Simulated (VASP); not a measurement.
# Quasiparticle energies of MoS2 in VASP, part 3 of 4

Wanted: how far GW moves the Kohn-Sham levels of MoS2. The cell has space group P6_3/mmc. The start is a cell from a database of measured crystal structures.

VASP 6.6.1, plane waves and PAW; the level of theory is named at each step.

So far. Step 2 (Ground state): The cell has a gap of 0.872 eV on mesh and path. Spin-orbit coupling is left out, which can shift or reorder these edges. Step 3 (Empty bands, functional PBE): WAVECAR now holds 544 bands for 52 electrons. Its independent-particle dielectric tensor has xx, yy, zz = 16.7, 16.7, 10.0 on this mesh, which isn't tested for convergence in mesh or bands and lacks local fields.

The database entry behind the starting cell differs from later determinations by our own check (about 0.3 % long), so it need not match the best structure at ambient conditions.

**4. evGW0 (continued)**

Level of this step: evGW0 on PBE, no spin polarisation; plane waves and PAW (Mo_sv_GW, S_GW) (VASP).

From OUTCAR (step 4):

```text
 Found     14 irreducible k-points:

   k-points           NKPTS =     14   k-points in BZ     NKDIM =     72   number of bands    NBANDS=    544

   NELECT =      52.0000    total number of electrons

 E-fermi :   7.9077

 QP shifts <psi_nk| G(iteration)W_0 |psi_nk>: iteration 1
 for sc-GW calculations column KS-energies equals QP-energies in previous step
 and V_xc(KS)=  KS-energies - (<T + V_ion + V_H > + <T+V_H+V_ion>^1  + <V_x>^1)
 k-point   1 :       0.0000    0.0000    0.0000
  band No.  KS-energies  QP-energies   sigma(KS)   V_xc(KS)     V^pw_x(r,r')   Z            occupation Imag(sigma)
    ...
     23       5.3314       5.0434     -16.4549     -16.0721     -17.6885       0.7524       2.0000       0.2475
     24       6.2794       5.6900     -14.5595     -13.7820     -16.1943       0.7580       2.0000       0.2528
     25       6.3184       6.1050     -15.5595     -15.2759     -16.3794       0.7525       2.0000       0.2144
     26       7.4669       7.2995     -16.4985     -16.2747     -16.8259       0.7479       2.0000       0.1401
     27       9.5569       9.9712     -15.0925     -15.6409     -10.9064       0.7556       0.0000      -0.2762
     28       9.5569       9.9712     -15.0925     -15.6409     -10.9064       0.7556       0.0000      -0.2762
     29       9.5846       9.9896     -15.0052     -15.5415     -10.7954       0.7552       0.0000      -0.2790
     30       9.5846       9.9896     -15.0052     -15.5415     -10.7954       0.7552       0.0000      -0.2790
    ...

 k-point   2 :       0.1667   -0.0000    0.0000
  band No.  KS-energies  QP-energies   sigma(KS)   V_xc(KS)     V^pw_x(r,r')   Z            occupation Imag(sigma)
    ...
     23       5.4056       4.8630     -14.5682     -13.8514     -16.2645       0.7570       2.0000       0.2756
     24       6.2787       6.0819     -15.8786     -15.6163     -16.7607       0.7503       2.0000       0.2190
     25       6.3000       5.7305     -14.5544     -13.8024     -16.1584       0.7574       2.0000       0.2470
     26       6.6946       6.4900     -16.0370     -15.7645     -16.7338       0.7507       2.0000       0.1875
     27       8.9511       9.2772     -14.7659     -15.1982     -10.7831       0.7544       0.0000      -0.2603
     28       9.3144       9.6698     -15.1685     -15.6422     -11.1687       0.7502       0.0000      -0.2783
     29       9.3229       9.7845     -15.3161     -15.9247     -10.9788       0.7585       0.0000      -0.2729
     30       9.5195       9.8981     -15.4597     -15.9651     -11.2839       0.7492       0.0000      -0.3055
    ...

 k-point   3 :       0.3333   -0.0000    0.0000
  band No.  KS-energies  QP-energies   sigma(KS)   V_xc(KS)     V^pw_x(r,r')   Z            occupation Imag(sigma)
    ...
     23       5.4230       4.8617     -14.7318     -13.9828     -16.6475       0.7495       2.0000       0.3030
     24       5.5065       5.0847     -15.5250     -14.9645     -17.1387       0.7526       2.0000       0.2740
     25       5.6672       5.4043     -15.2530     -14.9050     -16.3675       0.7557       2.0000       0.2533
     26       5.9237       5.6875     -15.6458     -15.3322     -16.6981       0.7531       2.0000       0.2386
     27       8.8544       9.2713     -15.5340     -16.0891     -11.3738       0.7510       0.0000      -0.2717
     28       8.9523       9.4300     -16.3430     -16.9840     -12.1711       0.7452       0.0000      -0.2743
     29       9.1080       9.5852     -16.4338     -17.0747     -12.2002       0.7446       0.0000      -0.2861
     30       9.5660      10.0231     -16.1897     -16.8022     -11.7526       0.7462       0.0000      -0.3302
    ...

 QP shifts <psi_nk| G(iteration)W_0 |psi_nk>: iteration 2
 k-point   1 :       0.0000    0.0000    0.0000
  band No. old QP-enery  QP-energies   sigma(KS)   T+V_ion+V_H  V^pw_x(r,r')   Z            occupation Imag(sigma)
    ...
     23       5.0434       4.9853     -16.4369      21.4036     -17.6885       0.7568       2.0000       0.2454
     24       5.6900       5.6015     -14.4878      20.0614     -16.1943       0.7606       2.0000       0.2649
     25       6.1050       6.0736     -15.5308      21.5943     -16.3794       0.7576       2.0000       0.2183
     26       7.2995       7.2782     -16.4703      23.7416     -16.8259       0.7543       2.0000       0.1467
     27       9.9712      10.0192     -15.1634      25.1978     -10.9064       0.7591       0.0000      -0.2821
     28       9.9712      10.0192     -15.1634      25.1978     -10.9064       0.7591       0.0000      -0.2821
     29       9.9896      10.0375     -15.0735      25.1261     -10.7954       0.7596       0.0000      -0.2842
     30       9.9896      10.0375     -15.0735      25.1261     -10.7954       0.7596       0.0000      -0.2842
    ...

 QP shifts <psi_nk| G(iteration)W_0 |psi_nk>: iteration 3
 k-point   1 :       0.0000    0.0000    0.0000
  band No. old QP-enery  QP-energies   sigma(KS)   T+V_ion+V_H  V^pw_x(r,r')   Z            occupation Imag(sigma)
    ...
     23       4.9853       4.9730     -16.4345      21.4036     -17.6885       0.7578       2.0000       0.2452
     24       5.6015       5.5859     -14.4804      20.0614     -16.1943       0.7609       2.0000       0.2662
     25       6.0736       6.0673     -15.5291      21.5943     -16.3794       0.7587       2.0000       0.2185
     26       7.2782       7.2734     -16.4698      23.7416     -16.8259       0.7551       2.0000       0.1470
     27      10.0192      10.0238     -15.1726      25.1978     -10.9064       0.7600       0.0000      -0.2830
     28      10.0192      10.0238     -15.1726      25.1978     -10.9064       0.7600       0.0000      -0.2830
     29      10.0375      10.0420     -15.0827      25.1261     -10.7954       0.7602       0.0000      -0.2851
     30      10.0375      10.0420     -15.0827      25.1261     -10.7954       0.7602       0.0000      -0.2851
    ...

 QP shifts <psi_nk| G(iteration)W_0 |psi_nk>: iteration 4
 k-point   1 :       0.0000    0.0000    0.0000
  band No. old QP-enery  QP-energies   sigma(KS)   T+V_ion+V_H  V^pw_x(r,r')   Z            occupation Imag(sigma)
    ...
     23       4.9730       4.9703     -16.4342      21.4036     -17.6885       0.7579       2.0000       0.2453
     24       5.5859       5.5827     -14.4796      20.0614     -16.1943       0.7610       2.0000       0.2663
     25       6.0673       6.0657     -15.5291      21.5943     -16.3794       0.7588       2.0000       0.2185
     26       7.2734       7.2720     -16.4700      23.7416     -16.8259       0.7551       2.0000       0.1470
     27      10.0238      10.0238     -15.1740      25.1978     -10.9064       0.7600       0.0000      -0.2832
     28      10.0238      10.0238     -15.1740      25.1978     -10.9064       0.7600       0.0000      -0.2832
     29      10.0420      10.0420     -15.0841      25.1261     -10.7954       0.7603       0.0000      -0.2853
     30      10.0420      10.0420     -15.0841      25.1261     -10.7954       0.7603       0.0000      -0.2853
    ...

[... 8 parts as in an earlier step ...]

[... 26 further parts left out ...]
```

Numbers from this step:

```yaml
quasiparticle_gap_on_the_mesh: 1.447 eV
smallest_direct_quasiparticle_gap_on_the_mesh: 2.286 eV
gap_of_the_starting_orbitals_on_the_mesh: 0.8817 eV
```

QP gap by iteration, by row:

```
iteration  gap (eV)  direct gap (eV)
        1     1.378            2.216
        2     1.438            2.277
        3     1.446            2.285
        4     1.447            2.286
```

GW takes the gap from 0.882 to 1.447 eV. Spin-orbit coupling is left out. The value holds for 544 bands, ENCUTGW = 170 eV and this mesh, and isn't shown to be converged in them. VASP warns that the automatic setting of its frequency mesh failed and advises more k points, so the value is in doubt.

**5. Orbitals for another starting point**

This step: PBE, no spin polarisation; plane waves and PAW (Mo_sv_GW, S_GW) (VASP 6.6.1).

A hybrid converges faster from good orbitals, so a cheap PBE run writes WAVECAR first.

The input, INCAR:

```
SYSTEM = MoS2
PREC = Accurate
ENCUT = 370
EDIFF = 1E-05
NELM = 100
ISMEAR = 0
SIGMA = 0.01
LREAL = .FALSE.
ALGO = Normal
GGA = PE
NBANDS = 32
LORBIT = 11
LWAVE = .TRUE.
LCHARG = .FALSE.
KPAR = 8
```

The input, POSCAR:

```
MoS2
1.0
    3.1690000000      0.0000000000      0.0000000000
   -1.5845000000      2.7444345046      0.0000000000
    0.0000000000      0.0000000000     12.3240000000
Mo S
2 4
Direct
    0.3333333333      0.6666666667      0.2500000000
    0.6666666667      0.3333333333      0.7500000000
    0.3333333333      0.6666666667      0.6230000000
    0.6666666667      0.3333333333      0.1230000000
    0.3333333333      0.6666666667      0.8770000000
    0.6666666667      0.3333333333      0.3770000000
```

The input, KPOINTS:

```
Automatic mesh
0
Gamma
6 6 2
0 0 0
```

PAW data sets: Mo_sv_GW and S_GW (PBE family, release 64).

On the command line:

```bash
$ mpirun -np 8 vasp_std
```

Output:

```text
[banner, memory and clock lines left out]
running    8 mpi-ranks, on    1 nodes
 distrk:  each k-point on    1 cores,    8 groups
 distr:  one band on    1 cores,    1 groups

 POSCAR found type information on POSCAR MoS
 POSCAR found :  2 types and       6 ions
 [... a notice as in an earlier step ...]

 LDA part: xc-table for (Slater+PW92), standard interpolation
 POSCAR, INCAR and KPOINTS ok, starting setup
 FFT: planning ... GRIDC
 FFT: planning ... GRID_SOFT
 FFT: planning ... GRID
 WAVECAR not read
 entering main loop
       N       E                     dE             d eps       ncg     rms          rms(c)
[... 12 cycles as in an earlier step ...]
DAV:  13    -0.451010470264E+02   -0.85880E-05   -0.52418E-05  1088   0.382E-02
   1 F= -.45101047E+02 E0= -.45101047E+02  d E =-.534921E-38
 writing wavefunctions
```

Elapsed: 4.4 s, on 8 MPI ranks of Intel Xeon 6975P-C (Granite Rapids), shared host; peak memory 1.6 GiB.

OUTCAR, selected parts (step 5):

```text
   NELECT =      52.0000    total number of electrons

 E-fermi :   7.5561

 k-point     1 :       0.0000    0.0000    0.0000
[... 6 lines left out ...]
     26       7.4674      2.00000
     27       9.5630      0.00000
     28       9.5787      0.00000
     29       9.5860      0.00000
     30       9.6173      0.00000
     31       9.7461      0.00000
    ...

  Total        1.1844666      1.1844666      1.4921083      0.0000000      0.0000000     -0.0000000
  in kB       17.7054343     17.7054343     22.3040712      0.0000000      0.0000000     -0.0000000
  external PRESSURE =      19.2383132 kB  Pullay stress =       0.0000000 kB

 POSITION                                       TOTAL-FORCE (eV/Angst)
 -----------------------------------------------------------------------------------
     -0.00000      1.82962      3.08100        -0.000000     -0.000000      0.000000
      1.58450      0.91481      9.24300         0.000000      0.000000      0.000000
     -0.00000      1.82962      7.67785        -0.000000      0.000000      0.032501
      1.58450      0.91481      1.51585         0.000000     -0.000000      0.032501
     -0.00000      1.82962     10.80815        -0.000000      0.000000     -0.032501
      1.58450      0.91481      4.64615         0.000000     -0.000000     -0.032501
 -----------------------------------------------------------------------------------
    total drift:                               -0.000000      0.000000     -0.000000

  FREE ENERGIE OF THE ION-ELECTRON SYSTEM (eV)
  ---------------------------------------------------
  free  energy   TOTEN  =       -45.1010470264 eV

  energy  without entropy=      -45.1010470264  energy(sigma->0) =      -45.10104703

[... 9 parts as in an earlier step ...]

[... 8 further parts left out ...]
```

Numbers from this step:

```
Fermi energy      : 7.556 eV
pressure          : 1.924 GPa
gap on the k-mesh : 0.8814 eV
```

The run ends at a pressure of 1.92 GPa, with forces up to 0.033 eV/Å.

**6. Another starting point**

This step: HSE06, no spin polarisation; plane waves and PAW (Mo_sv_GW, S_GW) (VASP 6.6.1).

To see how much the result owes to its start, the ground state is made again with HSE06. A small SIGMA keeps every occupation at zero or full.

The input, INCAR:

```
SYSTEM = MoS2
PREC = Accurate
ENCUT = 370
EDIFF = 1E-08
NELM = 100
ISMEAR = 0
SIGMA = 0.01
LREAL = .FALSE.
ALGO = Normal
LHFCALC = .TRUE.
AEXX = 0.25
GGA = PE
HFSCREEN = 0.2
LASPH = .TRUE.
NBANDS = 32
PRECFOCK = Fast
LORBIT = 11
LWAVE = .TRUE.
LCHARG = .FALSE.
KPAR = 8
```

POSCAR is that of step 5.

KPOINTS is that of step 5.

The run starts from files that an earlier step left in the folder.

On the command line:

```bash
$ mpirun -np 8 vasp_std
```

Output:

```text
[banner, memory and clock lines left out]
running    8 mpi-ranks, on    1 nodes
 distrk:  each k-point on    1 cores,    8 groups
 distr:  one band on    1 cores,    1 groups

 POSCAR found type information on POSCAR MoS
 POSCAR found :  2 types and       6 ions
 [... a notice as in an earlier step ...]

 LDA part: xc-table for (Slater+PW92), standard interpolation
 found WAVECAR, reading the header
 POSCAR, INCAR and KPOINTS ok, starting setup
 FFT: planning ... GRIDC
 FFT: planning ... GRID_SOFT
 FFT: planning ... GRID
 reading WAVECAR
 the WAVECAR file was read successfully
 initial charge from wavefunction
 entering main loop
       N       E                     dE             d eps       ncg     rms          rms(c)
DAV:   1    -0.530127495391E+02   -0.53013E+02   -0.12790E+00  1344   0.951E+00    0.150E+00
DAV:   2    -0.529750758107E+02    0.37674E-01   -0.15923E-01  1424   0.452E+00    0.438E-01
DAV:   3    -0.529810867170E+02   -0.60109E-02   -0.44455E-02  1416   0.133E+00    0.329E-01
[... 13 lines left out ...]
DAV:  17    -0.529774168230E+02   -0.18968E-07   -0.19964E-09   768   0.443E-04    0.195E-04
DAV:  18    -0.529774168349E+02   -0.11857E-07   -0.12431E-09   784   0.361E-04    0.888E-05
DAV:  19    -0.529774168417E+02   -0.68158E-08   -0.82357E-10   776   0.271E-04
   1 F= -.52977417E+02 E0= -.52977417E+02  d E =0.000000E+00
 writing wavefunctions
```

Run time: 11 min. Hardware: 8 MPI ranks; peak memory 2.5 GiB; 88 min of CPU time.

From OUTCAR (step 6):

```text
   k-points           NKPTS =     14   k-points in BZ     NKDIM =     72   number of bands    NBANDS=     32

   NELECT =      52.0000    total number of electrons

  exchange ACFDT corr.  =         0.00000000  see jH, gK, PRB 81, 115126

 E-fermi :   7.2807

 k-point     1 :       0.0000    0.0000    0.0000
  band No.  band energies     occupation
    ...
     22       4.7416      2.00000
     23       4.7417      2.00000
     24       5.6518      2.00000
     25       5.8225      2.00000
     26       7.0725      2.00000
     27       9.9105      0.00000
     28       9.9141      0.00000
     29       9.9418      0.00000
     30       9.9431      0.00000
     31      10.0561      0.00000
    ...

 POSITION                                       TOTAL-FORCE (eV/Angst)
 -----------------------------------------------------------------------------------
     -0.00000      1.82962      3.08100         0.000000     -0.000000      0.000000
      1.58450      0.91481      9.24300        -0.000000      0.000000     -0.000000
     -0.00000      1.82962      7.67785         0.000000      0.000000      0.581493
      1.58450      0.91481      1.51585        -0.000000     -0.000000      0.581493
     -0.00000      1.82962     10.80815         0.000000      0.000000     -0.581493
      1.58450      0.91481      4.64615        -0.000000     -0.000000     -0.581493
 -----------------------------------------------------------------------------------
    total drift:                               -0.000000      0.000000      0.000001

  FREE ENERGIE OF THE ION-ELECTRON SYSTEM (eV)
  ---------------------------------------------------
  free  energy   TOTEN  =       -52.9774168417 eV

  energy  without entropy=      -52.9774168417  energy(sigma->0) =      -52.97741684

[... 8 parts as in an earlier step ...]

[... 8 further parts left out ...]
```

The PAW data sets were made with PBE, which is usual practice but a small mismatch for other functionals.

Numbers from this step:

| Quantity | Value |
| --- | --- |
| free energy (TOTEN) | -52.9774 eV |
| Fermi energy | 7.281 eV |
| gap on the k-mesh | 1.462 eV |
| least direct gap on the k-mesh | 2.133 eV |

**7. Empty bands, functional HSE06**

The next step needs empty bands that the ground-state run didn't converge, so the Hamiltonian is diagonalised exactly for NBANDS bands, in a single step. LOPTICS writes the k-derivatives of the orbitals (WAVEDER), which give the long-wavelength limit of the screening.

The input, INCAR:

```
SYSTEM = MoS2
PREC = Accurate
ENCUT = 370
ISMEAR = 0
SIGMA = 0.01
LREAL = .FALSE.
LHFCALC = .TRUE.
AEXX = 0.25
GGA = PE
HFSCREEN = 0.2
LASPH = .TRUE.
NBANDS = 544
PRECFOCK = Fast
ALGO = Exact
NELM = 1
LWAVE = .TRUE.
LCHARG = .FALSE.
LOPTICS = .TRUE.
NEDOS = 1000
CSHIFT = 0.1
```

POSCAR is that of step 6.

KPOINTS is that of step 6.

The run starts from files that an earlier step left in the folder.

On the command line:

```bash
$ mpirun -np 8 vasp_std
```

Output:

```text
[... set-up lines as in an earlier step ...]
 entering main loop
       N       E                     dE             d eps       ncg     rms          rms(c)
DIA:   1    -0.529774168525E+02   -0.52977E+02    0.00000E+00     0   0.000E+00
   1 F= -.52977417E+02 E0= -.52977417E+02  d E =-.659742-111
 writing wavefunctions
 optical routines
 imaginary and real dielectric function
 recalculating local potential from charge density
 direction            1
 direction            2
 direction            3
```

Elapsed: 37 min, on 8 MPI ranks; peak memory 4 GiB; 4.9 h of CPU time.

Parts of OUTCAR (step 7):

```text
 POSITION                                       TOTAL-FORCE (eV/Angst)
 -----------------------------------------------------------------------------------
     -0.00000      1.82962      3.08100        -0.000000      0.000000     -0.000000
      1.58450      0.91481      9.24300         0.000000     -0.000000     -0.000000
     -0.00000      1.82962      7.67785         0.000000      0.000000      0.581482
      1.58450      0.91481      1.51585         0.000000     -0.000000      0.581482
     -0.00000      1.82962     10.80815        -0.000000      0.000000     -0.581482
      1.58450      0.91481      4.64615        -0.000000      0.000000     -0.581482
 -----------------------------------------------------------------------------------
    total drift:                                0.000000     -0.000000     -0.000001

  FREE ENERGIE OF THE ION-ELECTRON SYSTEM (eV)
  ---------------------------------------------------
  free  energy   TOTEN  =       -52.9774168525 eV

  energy  without entropy=      -52.9774168525  energy(sigma->0) =      -52.97741685

[... 2 parts as in an earlier step ...]

[... 1 further part left out ...]
[key lines of the parts left out:]
E-fermi :   7.2295
```

**A fault in the set-up: too few frequencies**

Before these numbers are used, one warning in the log of the run of evGW0 on PBE for MoS2 with 544 bands and a gap of 1.447 eV needs an answer:

```text
|     Automatic setting of frequency mesh for GW failed. Frequency mesh       |
|     properly not suitable for determining QP energies. Consider             |
|     increasing number of kpoints.                                           |
```

The input set NOMEGA = 48 and nothing else about the grid, which reaches 385 eV with a spacing of 0.79 eV near 10 eV. Its first step, 0.93 eV, is too large beside a starting gap of 0.88 eV. The warning suggests more k points, but the grid itself can be refined on the same mesh. Unless CSHIFT is set, fewer frequencies also mean a wider broadening of the response, and a wide broadening shifts the quasiparticle levels.

The rerun takes more frequencies, sets the end of the grid's dense part (OMEGAMAX), and fixes CSHIFT so that grid and broadening can be tested one at a time. After a fresh ground state and empty bands, the GW step runs with these changes:

```diff
-NOMEGA = 48
+NOMEGA = 384
+MAXMEM = 1400
+OMEGAMAX = 30
+CSHIFT = 0.2
```

MAXMEM only caps each rank's memory. Started by `mpirun -np 32 vasp_std`, it gives these band edges in OUTCAR:

```text
 k-point   1 :       0.0000    0.0000    0.0000
  band No. old QP-enery  QP-energies   sigma(KS)   T+V_ion+V_H  V^pw_x(r,r')   Z            occupation Imag(sigma)
    ...
     26       7.3182       7.3175     -16.4244      23.7416     -16.8259       0.7426       2.0000       0.0159
    ...
 k-point   5 :       0.1667    0.1667    0.0000
  band No. old QP-enery  QP-energies   sigma(KS)   T+V_ion+V_H  V^pw_x(r,r')   Z            occupation Imag(sigma)
    ...
     27       8.6212       8.6216     -14.7450      23.3666     -10.8220       0.7509       0.0000      -0.0388
```

All runs of the test:

| run | NOMEGA | OMEGAMAX (eV) | CSHIFT (eV) | spacing near 10 eV (eV) | grid warning | gap (eV) | wall time |
| --- | --- | --- | --- | --- | --- | --- | --- |
| first run | 48 | default | default | 0.79 | yes | 1.447 | 79 min |
| the same again | 48 | default | default | 0.79 | yes | 1.448 | 2.3 h |
| test | 192 | 30 | 0.4 | 0.31 | no | 1.319 | 1.8 h |
| test | 192 | 30 | 0.2 | 0.31 | no | 1.304 | 75 min |
| rerun | 384 | 30 | 0.2 | 0.15 | no | 1.304 | 1.6 h |

Doubling the grid from 192 to 384 points moves the gap by under 1 meV, and the warning is gone. Halving the broadening from 0.4 to 0.2 eV moves it by 14 meV. So the frequency integration is now good to about 0.02 eV. Differences are taken before rounding. The first run was on 8 MPI ranks of Intel Xeon 6975P-C (Granite Rapids), shared host. The new runs used another build of VASP 6.6.1, on 32 MPI ranks of AMD EPYC (Zen 4) in a virtual machine, shared host.

The quasiparticle gap on this mesh is 1.30 eV, not 1.45 eV: the first grid put it 0.14 eV (11 %) too high. The GW correction to the starting gap is +0.42 eV in place of +0.57 eV. The smallest direct gap goes from 2.29 to 2.15 eV. Any other number above that rests on the quasiparticle levels is still that of the coarse grid. The reruns keep the bands, response cutoff and k mesh of the first, so they say nothing about convergence in those.

(Part 3 of 4 ends here.)

[Lines on the potential files, build, host, timing and source positions are cut from VASP's logs without a mark.]

[Logs are printed without paths, hosts, clocks, repeated set-up lines and the standing remarks that a program may print on its own settings, such as how far it seeks lower states.]

[Hosts, paths, dates, database ids (printed as entryN), source tags and the programs' standing remarks are cut or masked in the printed files.]

[Pressures printed for these runs are not shown converged in the cutoff: they can be off by several GPa and have the wrong sign.]
